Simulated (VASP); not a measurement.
HfZrSe3:

```
Zr Hf Se
1.0
     4.97409    0.00000    0.00000
     0.00000    4.97409    0.00000
     0.00000    0.00000    4.97409
Zr Hf Se
1 1 3
Direct
  0.50000 0.50000 0.50000
  0.00000 0.00000 0.00000
  0.50000 0.00000 0.00000
  0.00000 0.50000 0.00000
  0.00000 0.00000 0.50000
```

The cell was built by a generator and needn't be a form met in nature.

| Item | Value |
| --- | --- |
| Program | VASP 6.6.1 |
| Task | relaxation of cell and atoms |
| Functional | PBE |
| Potentials or basis | VASP PAW PBE potentials, release 64 (Zr_sv, Hf_pv, Se) |
| Cutoff | 520 eV |
| k mesh | 3 × 3 × 3 |
| Occupations | gaussian, width 0.15 eV |
| Spin | no spin polarisation |

At the start: pressure 5.4 GPa; volume 24.61 Å³/atom.

Q: Where does the relaxation end?

A: Over 3 steps the energy falls by 24.8 meV/atom and the volume is 26.21 Å³/atom (+6.5 %); space group Pm-3m (No. 221, to 0.05 Å).

The path:
```
step  energy change (eV)  largest force (eV/Å)  pressure (GPa)  volume (Å³)
   1              0.0000                0.0000            5.36       123.07
   2             -0.0377                0.0000           -3.61       138.33
   3             -0.1242                0.0000            0.04       131.03
```

Final structure:
```
Zr Hf Se
1.0
     5.07909    0.00000    0.00000
     0.00000    5.07909    0.00000
     0.00000    0.00000    5.07909
Zr Hf Se
1 1 3
Direct
  0.50000 0.50000 0.50000
  0.00000 0.00000 0.00000
  0.50000 0.00000 0.00000
  0.00000 0.50000 0.00000
  0.00000 0.00000 0.50000
```

Caveat: the k mesh is coarse (spacing up to 0.42 Å⁻¹), so the values aren't converged.

Timing: the PBE cell relaxation behind this (5 atoms in its input) took 18 s of wall time on 2 MPI ranks of Intel Xeon Platinum 8488C (Sapphire Rapids). Command: `mpirun -np 2 vasp_std > vasp.out`. The host was shared, so the time is rough.

Follow-up:

There is a warning in the output of the VASP run above:

```
Your highest band is occupied at some k-points! Unless you are
performing a calculation for an insulator or semiconductor, without
unoccupied bands, you have included TOO FEW BANDS!! Please increase
the parameter NBANDS in file INCAR to ensure that the highest band
is unoccupied at all k-points. It is always recommended to include
a few unoccupied bands to accelerate the convergence of
molecular-dynamics runs (even for insulators or semiconductors),
since the presence of unoccupied bands improves wavefunction
prediction and helps to suppress 'band-crossings'.
```

With 24 bands the highest one wasn't always empty. A run without an empty band can't tell whether further states should be occupied, and if they should, its results are off.

So the calculation was run again with this line in the INCAR, all else as before:

```
NBANDS = 34
```

The warning no longer appears.

|  | first run | second run |
| --- | --- | --- |
| energy per atom, σ → 0 (eV) | -6.0743 | -6.0809 |
| relaxed volume per atom (Å³) | 26.21 | 26.17 |
| relaxed length of the first cell vector (Å) | 5.079 | 5.077 |

With the change the energy per atom falls by 0.0066 eV. As far as this setting goes, the second run's values are the better ones. The other settings and the input cell are as before, and weren't tested.

Both runs used VASP 6.6.1, the later one in a build with local bug fixes that don't change this comparison. The second took 27 s on one core of an Intel Xeon 6975P-C, on a shared host.
